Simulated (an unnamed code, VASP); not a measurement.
# ZrSeS: VASP beside the unnamed code, part 2 of 2

Wanted: the spread between two codes on one cell, functional and k mesh. Of the first pair: The structure shown is the start of the unnamed-code relaxation below; VASP solves that cell, so the two are compared at the walk's first step.

VASP 6.6.1 and the unnamed code.

So far. Step 6 (VASP: single point, PBEsol, relaxed cell, pair 2): The run ends at a pressure of 0.02 GPa, with forces up to 0.054 eV/Å.

**7. Comparison**

What differs besides the data sets and the points named for the pairs above, as far as they apply: the data sets hold 34 valence electrons in the unnamed code (on its PAW soft_1 files) and 24 in VASP. Total energies have different zeros and are not compared.

Compared:

| quantity | unnamed code | VASP | difference |
| --- | --- | --- | --- |
| gap on the k mesh (eV) | 0.607 | 0.605 | +0.002 |

Forces (eV/Å; atoms numbered as in POSCAR):

| atom | unnamed code x, y, z | VASP x, y, z |
| --- | --- | --- |
| Zr1 | 0.000, 0.000, 0.006 | 0.000, 0.000, 0.012 |
| S2 | 0.000, 0.000, 0.021 | 0.000, 0.000, 0.042 |
| Se3 | 0.000, 0.000, -0.028 | 0.000, 0.000, -0.054 |

The forces differ by 11 meV/Å r.m.s., which is 49.2 % of the r.m.s. force of 0.023 eV/Å (both taken over all components). A gap on the mesh is an upper bound, since the band edges may lie between its points. Where the cell holds vacuum, a pressure given here is an average over it and none of the material.

**8. The unnamed code: relaxation, PBEsol**

This run makes the geometry at which the two programs are then compared.

The structure compared here is the end of the unnamed-code relaxation.

Contents of input.yaml:

```yaml
crystal:
  lattice:
    - [3.6863691392, 0.0, 0.0]
    - [-1.8431845696, 3.1924893223, 0.0]
    - [0.0, 0.0, 30.0]
  atoms:
    - { symbol: Zr, position: [0.0, 0.0, 0.3349255223] }
    - { symbol: S, position: [0.3333333333, 0.6666666667, 0.3812351348] }
    - { symbol: Se, position: [0.6666666667, 0.3333333333, 0.2805060096] }
  periodic: [true, true, false]
kpoints:
  mp_grid: { grid: [12, 12, 1] }
hamiltonian:
  xc: pbesol
  pseudopotentials: { kind: paw, paw: { folder: soft_1 }, xc_functional: pbe }
scf:
  occupations: { method: gaussian, width: 0.02 }
output:
  forces: true
  stress: true
  eigenvalues: true
  write_density: true
  write_potential: true
  elf: true
  volumetric_format: npy
relax:
  adjacent_minimum: "off"
  f_tol: 0.005
  max_steps: 80
  cell: { stress_2d_tol: 0.02 }
```

Command:

```sh
$ dft run input.yaml --threads 4 --pin off --max-ram 16384MiB --backend cpu --events-out ev --progress --plain --runs-dir out
```

Numbers of over 12 decimals in the logs are rounded to 6 here.

The program printed:

```text
[...]
Crystal: 3 atoms, lattice volume = 353.061 Å³
Basis set: ecut = 420 eV, 6905 PW (Γ), exchange–correlation on 50×50×432 points (8 copies of the dense FFT grid, shifted against one another)
Bands: 21, of which v1, the nominal top of the filled ones, is band 17 counted from 1 (16 counted from 0)
Symmetry: 6 space group operations
[...]
k-points: 19 of 144 (time reversal used)
[...]
--- Relaxed structure (1 steps of the walk, 1 accepted, 1 SCFs on fresh bases) ---
[...]
cell:  # Å, volume = 353.0608 Å³
    - [3.686369, 0.0, 0.0]
    - [-1.843185, 3.192489, 0.0]
    - [0.0, 0.0, 30.0]
  atoms:
    - { symbol: Zr, position: [0.0, 0.0, 0.3349255223] }
    - { symbol: S, position: [0.333333, 0.666667, 0.3812351348] }
    - { symbol: Se, position: [0.666667, 0.333333, 0.2805060096] }
[key lines of the parts left out:]
SCF converged after 8 iterations
Free energy (F): -10442.102356 eV
Fermi energy:    -5.498601 eV
P = ½ c Tr σ = -0.0186 N/m
```

The job ended after 12 s (4 threads of Arm Neoverse V1, shared host; peak memory 0.67 GiB).

**9. VASP: single point, PBEsol, relaxed cell, pair 3**

The same cell, functional, mesh and smearing now go to VASP, with its own data sets.

Contents of INCAR:

```
SYSTEM = ZrSeS
PREC = Accurate
ENCUT = 400
EDIFF = 1E-06
NELM = 120
ISMEAR = 0
SIGMA = 0.02
LREAL = .FALSE.
ALGO = Normal
GGA = PS
NBANDS = 18
LASPH = .TRUE.
LORBIT = 11
LWAVE = .FALSE.
LCHARG = .FALSE.
ISIF = 2
LDIPOL = .TRUE.
IDIPOL = 3
DIPOL = 0.5 0.5 0.332
LVHAR = .TRUE.
GGA_COMPAT = .FALSE.
EFERMI = MIDGAP
NELMDL = -8
KPAR = 2
```

Contents of POSCAR:

```
ZrSeS
1.0
    3.6863691392      0.0000000000      0.0000000000
   -1.8431845696      3.1924893223      0.0000000000
    0.0000000000      0.0000000000     30.0000000000
Zr S Se
1 1 1
Direct
    0.0000000000      0.0000000000      0.3349255223
    0.3333333333      0.6666666667      0.3812351348
    0.6666666667      0.3333333333      0.2805060096
```

Contents of KPOINTS:

```
Automatic mesh
0
Gamma
12 12 1
0 0 0
```

Potentials, in the order of the species: Zr_sv, S and Se (PBE family, release 64).

Command:

```sh
$ mpirun -np 2 vasp_std
```

The program printed:

```text
[... set-up lines as in an earlier step ...]
 entering main loop
       N       E                     dE             d eps       ncg     rms          rms(c)
DAV:   1     0.137011856293E+03    0.13701E+03   -0.92707E+03   932   0.794E+02
DAV:   2    -0.522478655175E+01   -0.14224E+03   -0.13849E+03   946   0.192E+02
DAV:   3    -0.228915088017E+02   -0.17667E+02   -0.17630E+02  1268   0.604E+01
DAV:   4    -0.234072694199E+02   -0.51576E+00   -0.51486E+00  1008   0.907E+00
[...]
DAV:  25    -0.216400849109E+02   -0.50823E-05   -0.17685E-07   660   0.997E-04    0.213E-04
DAV:  26    -0.216400863821E+02   -0.14712E-05   -0.28976E-08   662   0.449E-04    0.130E-04
DAV:  27    -0.216400871748E+02   -0.79270E-06   -0.94172E-09   590   0.286E-04
   1 F= -.21640087E+02 E0= -.21640087E+02  d E =-.641591E-93
```

Parts of OUTCAR (step 9):

```text
  Total        0.0038944      0.0038944      0.0362958      0.0000000      0.0000000      0.0000000
  in kB        0.0176724      0.0176724      0.1647092      0.0000000      0.0000000      0.0000000
  external PRESSURE =       0.0666847 kB  Pullay stress =       0.0000000 kB

 POSITION                                       TOTAL-FORCE (eV/Angst)
 -----------------------------------------------------------------------------------
      0.00000      0.00000     10.04777         0.000000     -0.000000      0.008625
     -0.00000      2.12833     11.43705         0.000000     -0.000000      0.022179
      1.84318      1.06416      8.41518        -0.000000      0.000000     -0.030804
 -----------------------------------------------------------------------------------
    total drift:                               -0.000000     -0.000000     -0.000133

  FREE ENERGIE OF THE ION-ELECTRON SYSTEM (eV)
  ---------------------------------------------------
  free  energy   TOTEN  =       -21.6400871748 eV

  energy  without entropy=      -21.6400871748  energy(sigma->0) =      -21.64008717

[... 3 further parts left out ...]
[key lines of the parts left out:]
E-fermi :  -3.3914
```

The run ends at a pressure of 0.01 GPa, with forces up to 0.031 eV/Å.

**10. Differences**

What differs besides the data sets and the points named for the pairs above, as far as they apply: the data sets hold 34 valence electrons in the unnamed code (on its PAW soft_1 files) and 24 in VASP; the cutoff is 420 eV in the unnamed code and 400 eV in VASP. Total energies have different zeros and are not compared.

The two programs side by side:

| quantity | unnamed code | VASP | difference |
| --- | --- | --- | --- |
| gap on the k mesh (eV) | 0.577 | 0.575 | +0.002 |

The largest component of a force difference here is 27 meV/Å. A gap on the mesh is an upper bound, since the band edges may lie between its points. Where the cell holds vacuum, a pressure given here is an average over it and none of the material.

**11. Summary of results**

| Property | Result |
| --- | --- |
| r.m.s. force difference (single point, PBEsol, start cell, pair 1) | 2.1 % of the r.m.s. force |
| difference in gap on the k mesh (single point, PBEsol, relaxed cell, pair 2) | 0.0022 eV |
| r.m.s. force difference (single point, PBEsol, relaxed cell, pair 2) | 11 meV/Å |
| difference in gap on the k mesh (single point, PBEsol, relaxed cell, pair 3) | 0.0022 eV |
| r.m.s. force difference (single point, PBEsol, relaxed cell, pair 3) | 11 meV/Å |

The r.m.s. force difference is 11 meV/Å (single point, PBEsol, relaxed cell, pair 3), at about the 12 meV/Å picked in this series as the mark of a large difference. The data sets hold unlike numbers of valence electrons (34 in the unnamed code and 24 in VASP), so part of the differences may come from the potentials. 5 further pairs of this series are not shown here. How closely two codes agree says nothing of how well the functional describes the real material.

[Lines on the potential files, build, host, timing and source positions are cut from VASP's logs without a mark.]

[Logs are printed without paths, hosts, clocks, repeated set-up lines and the standing remarks that a program may print on its own settings, such as how far it seeks lower states.]

[Hosts, paths, dates, database ids (printed as entryN), source tags and the programs' standing remarks are cut or masked in the printed files.]

[VASP runs that did not converge can be left out without a line of their own.]
